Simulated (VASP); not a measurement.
**BaTiO3: GW quasiparticle gap**

How does the gap of BaTiO3 change from the starting functional to GW? The cell has space group P4mm. The start is a cell from a database of measured crystal structures.

Main program and level: VASP 6.6.1; LDA, no spin polarisation; plane waves and PAW (Ba_sv, Ti_sv, O), in the first sound run; inputs show where later runs differ.

Report form: the programs' logs are mostly left out.

The database entry behind the starting cell differs from later determinations by our own check (c/a about 0.6 % short), so it need not match the best structure at ambient conditions.

## Step 1: The structure

The structure is tetragonal, space group P4mm (No. 99). The conventional cell has a = 4.000 Å, b = 4.000 Å, c = 4.018 Å, α = 90.00°, β = 90.00°, γ = 90.00°. Nearest to Ba lie 12 O at 2.79 to 2.88 Å. Nearest to Ti lie 6 O at 1.89 to 2.13 Å. O has 2 Ti at 2.00 Å and 4 Ba at 2.79 to 2.88 Å nearest. Nearest to O lie 2 Ti at 1.89 to 2.13 Å and 4 Ba at 2.83 Å. Farther neighbours and most contacts between anions are not listed.

Structure file:

```xyz
5
Lattice="3.9998 0.0000 0.0000 0.0000 3.9998 0.0000 0.0000 0.0000 4.0180" Properties=species:S:1:pos:R:3 pbc="T T T"
Ba    0.0000    0.0000    0.0000
Ti    1.9999    1.9999    1.9688
O     0.0000    1.9999    2.0773
O     1.9999    0.0000    2.0773
O     1.9999    1.9999    0.0763
```

## Step 2: Relaxation

The atoms are relaxed first inside the given cell, which is kept (ISIF = 2), since band edges depend on the positions.

INCAR

```
SYSTEM = BaTiO3
PREC = Accurate
ENCUT = 520
EDIFF = 1E-06
NELM = 100
ISMEAR = 0
SIGMA = 0.05
LREAL = .FALSE.
ALGO = Normal
GGA = CA
NBANDS = 26
LWAVE = .FALSE.
LCHARG = .FALSE.
KPAR = 4
IBRION = 2
NSW = 60
ISIF = 2
EDIFFG = -0.01
```

POSCAR

```
BaTiO3
1.0
    3.9998000000      0.0000000000      0.0000000000
    0.0000000000      3.9998000000      0.0000000000
    0.0000000000      0.0000000000      4.0180000000
Ba Ti O
1 1 3
Direct
    0.0000000000      0.0000000000      0.0000000000
    0.5000000000      0.5000000000      0.4900000000
    0.0000000000      0.5000000000      0.5170000000
    0.5000000000      0.0000000000      0.5170000000
    0.5000000000      0.5000000000      0.0190000000
```

KPOINTS

```
Automatic mesh
0
Gamma
5 5 5
0 0 0
```

The projector-augmented-wave data sets are Ba_sv, Ti_sv and O (PBE family, release 64).

Command:

```console
$ mpirun -np 4 vasp_std
```

It took 22 s on 4 MPI ranks of Intel Xeon Platinum 8488C (Sapphire Rapids), shared host; peak memory 0.71 GiB; 84 s of CPU time.

Harder data sets than Ba_sv exist (the GW ones), and pressures, volumes and forces can shift noticeably with them. The PAW data sets were made with PBE, though LDA sets exist; this is a small mismatch. The run keeps the 8 symmetry operations of its start, so it cannot find a distortion of lower symmetry.

Step by step:

| step | energy less that of the first step (eV) | largest force (eV/Å) |
| --- | --- | --- |
| 1 | 0.0000 | 0.3693 |
| 2 | -0.0070 | 0.1650 |
| 3 | -0.0084 | 0.0557 |
| 4 | -0.0084 | 0.0590 |
| 5 | -0.0087 | 0.0186 |
| 6 | -0.0087 | 0.0219 |
| 7 | -0.0087 | 0.0128 |
| 8 | -0.0087 | 0.0100 |

The atoms that moved most (Å):

| atom | dx | dy | dz | length |
| --- | --- | --- | --- | --- |
| O5 | 0.000 | 0.000 | 0.030 | 0.030 |
| Ti2 | 0.000 | 0.000 | -0.019 | 0.019 |
| O3 | 0.000 | 0.000 | -0.005 | 0.005 |
| O4 | 0.000 | 0.000 | -0.005 | 0.005 |

The relaxed structure:

```cif
data_structure
_symmetry_space_group_name_H-M 'P 1'
_symmetry_Int_Tables_number 1
_cell_length_a 3.9998
_cell_length_b 3.9998
_cell_length_c 4.0180
_cell_angle_alpha 90.000
_cell_angle_beta 90.000
_cell_angle_gamma 90.000
_cell_volume 64.28
loop_
_atom_site_label
_atom_site_type_symbol
_atom_site_fract_x
_atom_site_fract_y
_atom_site_fract_z
_atom_site_occupancy
Ba1 Ba 0.00000 0.00000 0.99993 1
Ti2 Ti 0.50000 0.50000 0.48528 1
O3 O 0.00000 0.50000 0.51570 1
O4 O 0.50000 0.00000 0.51570 1
O5 O 0.50000 0.50000 0.02640 1
```

This step gave:

| Item | Value |
| --- | --- |
| free energy (TOTEN) | -44.28 eV |
| Fermi energy | 3.687 eV |
| pressure | -5.529 GPa |

At LDA, with these data sets, the largest force is down to 0.0100 eV/Å.

## Step 3: Ground state

This step: LDA, no spin polarisation; plane waves and PAW (Ba_sv_GW, Ti_sv_GW, O_GW) (VASP 6.6.1).

The orbitals come from a self-consistent LDA run with a tight EDIFF and a narrow smearing. KPOINTS_OPT adds the bands along a path, which shows whether the mesh holds the band edges.

INCAR

```
SYSTEM = BaTiO3
PREC = Accurate
ENCUT = 440
EDIFF = 1E-08
NELM = 100
ISMEAR = 0
SIGMA = 0.01
LREAL = .FALSE.
ALGO = Normal
GGA = CA
NBANDS = 26
LORBIT = 11
LWAVE = .TRUE.
LCHARG = .FALSE.
KPAR = 4
```

POSCAR

```
BaTiO3
1.0
    3.9998000000      0.0000000000      0.0000000000
    0.0000000000      3.9998000000      0.0000000000
    0.0000000000      0.0000000000      4.0180000000
Ba Ti O
1 1 3
Direct
    0.0000000000      0.0000000000      0.9999260613
    0.5000000000      0.5000000000      0.4852818937
    0.0000000000      0.5000000000      0.5156951533
    0.5000000000      0.0000000000      0.5156951533
    0.5000000000      0.5000000000      0.0264017385
```

KPOINTS

```
Automatic mesh
0
Gamma
4 4 4
0 0 0
```

KPOINTS_OPT

```
Line mode
12
Line-mode
Reciprocal
  0.00000000   0.00000000   0.00000000 GAMMA
  0.00000000   0.50000000   0.00000000 X

  0.00000000   0.50000000   0.00000000 X
  0.50000000   0.50000000   0.00000000 M

  0.50000000   0.50000000   0.00000000 M
  0.00000000   0.00000000   0.00000000 GAMMA

  0.00000000   0.00000000   0.00000000 GAMMA
  0.00000000   0.00000000   0.50000000 Z

  0.00000000   0.00000000   0.50000000 Z
  0.00000000   0.50000000   0.50000000 R

  0.00000000   0.50000000   0.50000000 R
  0.50000000   0.50000000   0.50000000 A

  0.50000000   0.50000000   0.50000000 A
  0.00000000   0.00000000   0.50000000 Z

  0.00000000   0.50000000   0.00000000 X
  0.00000000   0.50000000   0.50000000 R

  0.50000000   0.50000000   0.00000000 M
  0.50000000   0.50000000   0.50000000 A
```

PAW data sets: Ba_sv_GW, Ti_sv_GW and O_GW (LDA family, release 64).

Command:

```console
$ mpirun -np 4 vasp_std
```

It took 32 s on 4 MPI ranks; peak memory 0.75 GiB.

Numbers from this step:

```
free energy (TOTEN)               : -49.47 eV
Fermi energy                      : 5.281 eV
pressure                          : -10.31 GPa
least gap on mesh and path        : 1.757 eV
least direct gap on mesh and path : 2.083 eV
```

The highest empty bands on the path are converged less tightly, to about 0.1 eV. The electronic bands at the labelled points (eV, zero at the valence-band top; v1 is the highest filled band, c1 the lowest empty one):

| point | v4 | v3 | v2 | v1 | c1 | c2 | c3 | c4 |
| --- | --- | --- | --- | --- | --- | --- | --- | --- |
| Γ | -1.19 | -0.37 | -0.33 | -0.33 | 1.76 | 2.10 | 2.10 | 4.10 |
| 0.55 of the way | -1.59 | -1.32 | -0.80 | -0.66 | 2.15 | 2.85 | 2.88 | 4.23 |
| X | -1.84 | -1.68 | -1.05 | -0.90 | 2.20 | 3.51 | 3.58 | 4.21 |
| 0.45 of the way | -1.62 | -1.55 | -1.04 | -0.58 | 2.72 | 3.58 | 3.63 | 4.72 |
| M | -1.79 | -1.02 | -1.02 | -0.05 | 3.61 | 3.61 | 3.97 | 4.77 |
| 0.45 of the way | -1.89 | -1.15 | -1.00 | -0.44 | 2.79 | 3.02 | 3.22 | 4.77 |
| Γ | -1.19 | -0.37 | -0.33 | -0.33 | 1.76 | 2.10 | 2.10 | 4.11 |
| 0.45 of the way | -1.56 | -1.18 | -0.49 | -0.49 | 1.81 | 2.80 | 2.80 | 4.10 |
| Z | -1.96 | -1.93 | -0.68 | -0.68 | 1.89 | 3.63 | 3.63 | 4.10 |
| 0.55 of the way | -1.35 | -1.34 | -1.07 | -0.54 | 2.90 | 3.65 | 3.71 | 4.80 |
| R | -1.73 | -0.88 | -0.86 | -0.19 | 3.55 | 3.66 | 3.98 | 4.94 |
| 0.55 of the way | -2.44 | -0.53 | -0.45 | -0.16 | 3.89 | 3.93 | 4.12 | 6.37 |
| A | -2.36 | -0.14 | -0.14 | 0.00 | 4.20 | 4.23 | 4.23 | 6.48 |
| 0.55 of the way | -2.04 | -0.95 | -0.75 | -0.74 | 3.14 | 3.72 | 3.76 | 5.74 |
| Z | -1.96 | -1.93 | -0.68 | -0.68 | 1.89 | 3.63 | 3.63 | 4.10 |
| jump to X | -1.84 | -1.68 | -1.05 | -0.90 | 2.20 | 3.51 | 3.58 | 4.21 |
| 0.55 of the way | -1.49 | -1.32 | -1.15 | -0.52 | 3.06 | 3.54 | 3.72 | 4.83 |
| R | -1.73 | -0.88 | -0.86 | -0.19 | 3.55 | 3.66 | 3.98 | 4.94 |
| jump to M | -1.79 | -1.02 | -1.02 | -0.05 | 3.61 | 3.61 | 3.97 | 4.77 |
| 0.45 of the way | -2.57 | -0.73 | -0.73 | -0.03 | 3.85 | 3.85 | 4.07 | 5.93 |
| A | -2.36 | -0.14 | -0.14 | 0.00 | 4.20 | 4.23 | 4.23 | 6.48 |

Of the projections kept (Ba, Ti, O), the largest for each band there; the rest of the weight can lie on other orbitals:

| point | v4 | v3 | v2 | v1 | c1 | c2 | c3 | c4 |
| --- | --- | --- | --- | --- | --- | --- | --- | --- |
| Γ | O 0.95 | O 0.88 | O 0.89 | O 0.89 | Ti 0.96 | Ti 0.86 | Ti 0.86 | Ti 0.94 |
| X | O 0.71 | O 0.76 | O 0.86 | O 0.89 | Ti 0.90 | Ti 0.79 | Ti 0.79 | Ti 0.92 |
| M | O 0.86 | O 0.87 | O 0.87 | O 0.97 | Ti 0.81 | Ti 0.81 | Ti 0.85 | Ti 0.88 |
| Γ | O 0.95 | O 0.88 | O 0.89 | O 0.89 | Ti 0.96 | Ti 0.86 | Ti 0.86 | Ti 0.93 |
| Z | O 0.86 | O 0.77 | O 0.94 | O 0.94 | Ti 0.99 | Ti 0.79 | Ti 0.79 | Ti 0.94 |
| R | O 0.88 | O 0.87 | O 0.87 | O 0.97 | Ti 0.81 | Ti 0.81 | Ti 0.85 | Ti 0.87 |

The cell has a gap of 1.76 eV on mesh and path and a pressure of -10.3 GPa, which holds the misfit of the given cell and coordinates with this functional, and any error of cutoff, mesh and data sets. Spin-orbit coupling is left out, which can shift or reorder these edges. Forces of up to 0.13 eV/Å remain in these settings.

## Step 4: Empty bands

The next step needs empty bands that the ground-state run didn't converge, so the Hamiltonian is diagonalised exactly for NBANDS bands, in a single step. LOPTICS writes the k-derivatives of the orbitals (WAVEDER), which give the long-wavelength limit of the screening.

INCAR

```
SYSTEM = BaTiO3
PREC = Accurate
ENCUT = 440
ISMEAR = 0
SIGMA = 0.01
LREAL = .FALSE.
GGA = CA
NBANDS = 356
ALGO = Exact
NELM = 1
LWAVE = .TRUE.
LCHARG = .FALSE.
LOPTICS = .TRUE.
NEDOS = 1000
CSHIFT = 0.1
```

POSCAR is that of step 3.

KPOINTS is that of step 3.

Command:

```console
$ mpirun -np 4 vasp_std
```

Elapsed: 27 s, on 4 MPI ranks; peak memory 1.5 GiB.

The gap is read at the computed k points alone, so it is an upper bound if they miss the band edges.

A gap read on the k-mesh alone can miss the band edges.

Numbers from this step:

| Property | Result |
| --- | --- |
| gap on the k-mesh | 1.758 eV |
| least direct gap on the k-mesh | 2.083 eV |

WAVECAR now holds 356 bands for 40 electrons. Its independent-particle dielectric tensor has xx, yy, zz = 6.9, 6.9, 6.6 on this mesh, which isn't tested for convergence in mesh or bands and lacks local fields.

## Step 5: evGW0

This step: evGW0 on LDA, no spin polarisation; plane waves and PAW (Ba_sv_GW, Ti_sv_GW, O_GW) (VASP 6.6.1).

The lowest NBANDSGW levels in G are updated for four passes while W stays fixed, so the result depends less on the starting levels.

INCAR

```
SYSTEM = BaTiO3
PREC = Accurate
ENCUT = 440
ISMEAR = 0
SIGMA = 0.01
LREAL = .FALSE.
GGA = CA
NBANDS = 356
ALGO = EVGW0
NELMGW = 4
ENCUTGW = 180
NOMEGA = 48
PRECFOCK = Fast
NBANDSGW = 28
LWAVE = .FALSE.
LCHARG = .FALSE.
```

POSCAR is that of step 4.

KPOINTS is that of step 4.

Command:

```console
$ mpirun -np 4 vasp_std
```

Wall time 54 min (4 MPI ranks); peak memory 2 GiB; 3.6 h of CPU time.

Numbers from this step:

```
quasiparticle gap on the mesh                 : 4.100 eV
smallest direct quasiparticle gap on the mesh : 4.383 eV
gap of the starting orbitals on the mesh      : 1.758 eV
```

QP gap by iteration, by row:

| iteration | gap (eV) | direct gap (eV) |
| --- | --- | --- |
| 1 | 3.606 | 3.909 |
| 2 | 3.995 | 4.283 |
| 3 | 4.081 | 4.365 |
| 4 | 4.1 | 4.383 |

GW takes the gap from 1.758 to 4.100 eV. The last pass still moved it by +19 meV. Spin-orbit coupling is left out. The value holds for 356 bands, ENCUTGW = 180 eV and this mesh, and isn't shown to be converged in them. VASP warns that the automatic setting of its frequency mesh failed and advises more k points, so the value is in doubt.

## Step 6: evGW

This step: evGW on LDA, no spin polarisation; plane waves and PAW (Ba_sv_GW, Ti_sv_GW, O_GW) (VASP 6.6.1).

The levels are updated in both G and W; wider gaps weaken the screening and open the gap further.

INCAR, as its differences from that of step 5:

```diff
@@ -8,3 +8,3 @@
 NBANDS = 356
-ALGO = EVGW0
+ALGO = EVGW
 NELMGW = 4
```

POSCAR is that of step 5.

KPOINTS is that of step 5.

Command:

```console
$ mpirun -np 4 vasp_std
```

Run time: 23 min. Hardware: 4 MPI ranks.

The run was cut off at its time limit.

More ranks or a longer limit would be the way on.

## Step 7: What came out

| Item | Value |
| --- | --- |
| evGW0 on LDA, 356 bands, ENCUTGW 180 eV, NOMEGA 48, mesh 4×4×4 | 1.758 → 4.100 eV |

evGW0 gives a quasiparticle gap of 4.100 eV on the mesh, 2.34 eV over the LDA gap on the same mesh. On mesh and path the starting valence top lies at (0.5, 0.5, 0.5) and the conduction bottom at Γ, so the starting gap is indirect. Both points lie on the GW mesh. In evGW0 the first pass, which is the one-shot result, gives 3.606 eV and pass 4 gives 4.100 eV; the last pass changed the gap by +19 meV, so more passes would move it further. Bands, response cutoff and mesh weren't tested for convergence. The evGW run ended without a result (timeout). Spin-orbit coupling is left out; with Ba in the cell it can split or shift band edges, by an amount that depends on which atoms form them and isn't tested here. The given cell is kept, although it stands at -10.3 GPa at LDA and ENCUT = 440 eV, which holds the mismatch of the given cell with this functional and any basis-set error; the relaxation of the atoms, at LDA and ENCUT = 520 eV, gave -5.5 GPa. VASP warned that the automatic setting of its frequency mesh failed, and advised more k points, in all GW runs. Those values are in doubt. Not tabulated here, as repeats of values shown or as unfit to read for their mesh, reference level or band range: gaps (relaxation); eps2 curves (empty bands); eps1 curves and static values (empty bands).

## A fault in the set-up: too few frequencies

Before these numbers are used, one warning in the log of the run of step 5 needs an answer:

```text
 -----------------------------------------------------------------------------
|                                                                             |
|           W    W    AA    RRRRR   N    N  II  N    N   GGGG   !!!           |
|           W    W   A  A   R    R  NN   N  II  NN   N  G    G  !!!           |
|           W    W  A    A  R    R  N N  N  II  N N  N  G       !!!           |
|           W WW W  AAAAAA  RRRRR   N  N N  II  N  N N  G  GGG   !            |
|           WW  WW  A    A  R   R   N   NN  II  N   NN  G    G                |
|           W    W  A    A  R    R  N    N  II  N    N   GGGG   !!!           |
|                                                                             |
|     Automatic setting of frequency mesh for GW failed. Frequency mesh       |
|     properly not suitable for determining QP energies. Consider             |
|     increasing number of kpoints.                                           |
|                                                                             |
 -----------------------------------------------------------------------------
```

NOMEGA = 48 has to cover frequencies up to 366 eV, and near 10 eV its points are 0.71 eV apart. Its first step, 0.84 eV, is too large beside a starting gap of 1.76 eV. The warning suggests more k points, but the grid itself can be refined on the same mesh. A coarse grid also brings a wide broadening, because the default CSHIFT goes as OMEGAMAX/NOMEGA, and that shifts the quasiparticle levels.

The rerun takes more frequencies, sets the end of the grid's dense part (OMEGAMAX), and fixes CSHIFT so that grid and broadening can be tested one at a time. After a fresh ground state and empty bands, the GW step runs with these changes:

```diff
-NBANDS = 356
+NBANDS = 357
-NOMEGA = 48
+NOMEGA = 1536
+MAXMEM = 1400
+OMEGAMAX = 30
+CSHIFT = 0.4
```

MAXMEM only caps each rank's memory. NBANDS is rounded up to a multiple of the ranks. One finer run alone wouldn't show convergence, so it is part of a series:

| run | NOMEGA | OMEGAMAX (eV) | CSHIFT (eV) | spacing near 10 eV (eV) | grid warning | gap (eV) | wall time |
| --- | --- | --- | --- | --- | --- | --- | --- |
| first run | 48 | default | default | 0.71 | yes | 4.100 | 54 min |
| the same again | 48 | default | default | 0.71 | yes | 4.092 | 18 min |
| test | 384 | 30 | 0.8 | 0.15 | no | 3.981 | 30 min |
| test | 384 | 30 | 0.4 | 0.15 | no | 3.894 | 30 min |
| test | 768 | 30 | 0.4 | 0.08 | no | 3.877 | 48 min |
| rerun | 1536 | 30 | 0.4 | 0.04 | no | 3.877 | 82 min |
| test | 1536 | 30 | 0.2 | 0.04 | no | 3.843 | 83 min |

Doubling the grid from 768 to 1536 points moves the gap by under 1 meV, and the warning is gone. Halving the broadening from 0.8 to 0.4 eV moves it by 86 meV, and halving it again by 34 meV. Differences are taken before rounding. The first run was on 4 MPI ranks of Intel Xeon Platinum 8488C (Sapphire Rapids), shared host. The new runs used another build of VASP 6.6.1, on 21 MPI ranks of AMD EPYC (Zen 3) in a virtual machine, shared host.

The gap goes from 4.100 to 3.877 eV. Anything else that rests on VASP's first quasiparticle levels still carries the first grid's error. Convergence in the bands, the response cutoff and the k mesh is a separate matter, which this test doesn't settle.

Iterated levels are sensitive to grid and broadening: over the finer runs of its series the gap ranges from 3.84 to 3.98 eV and the direct gap from 4.14 to 4.27 eV, so the rerun's is at least that uncertain.

[Lines on the potential files, build, host, timing and source positions are cut from VASP's logs without a mark.]

[Logs are printed without paths, hosts, clocks, repeated set-up lines and the standing remarks that a program may print on its own settings, such as how far it seeks lower states.]

[Hosts, paths, dates, database ids (printed as entryN), source tags and the programs' standing remarks are cut or masked in the printed files.]

[Pressures printed for these runs are not shown converged in the cutoff: they can be off by several GPa and have the wrong sign.]
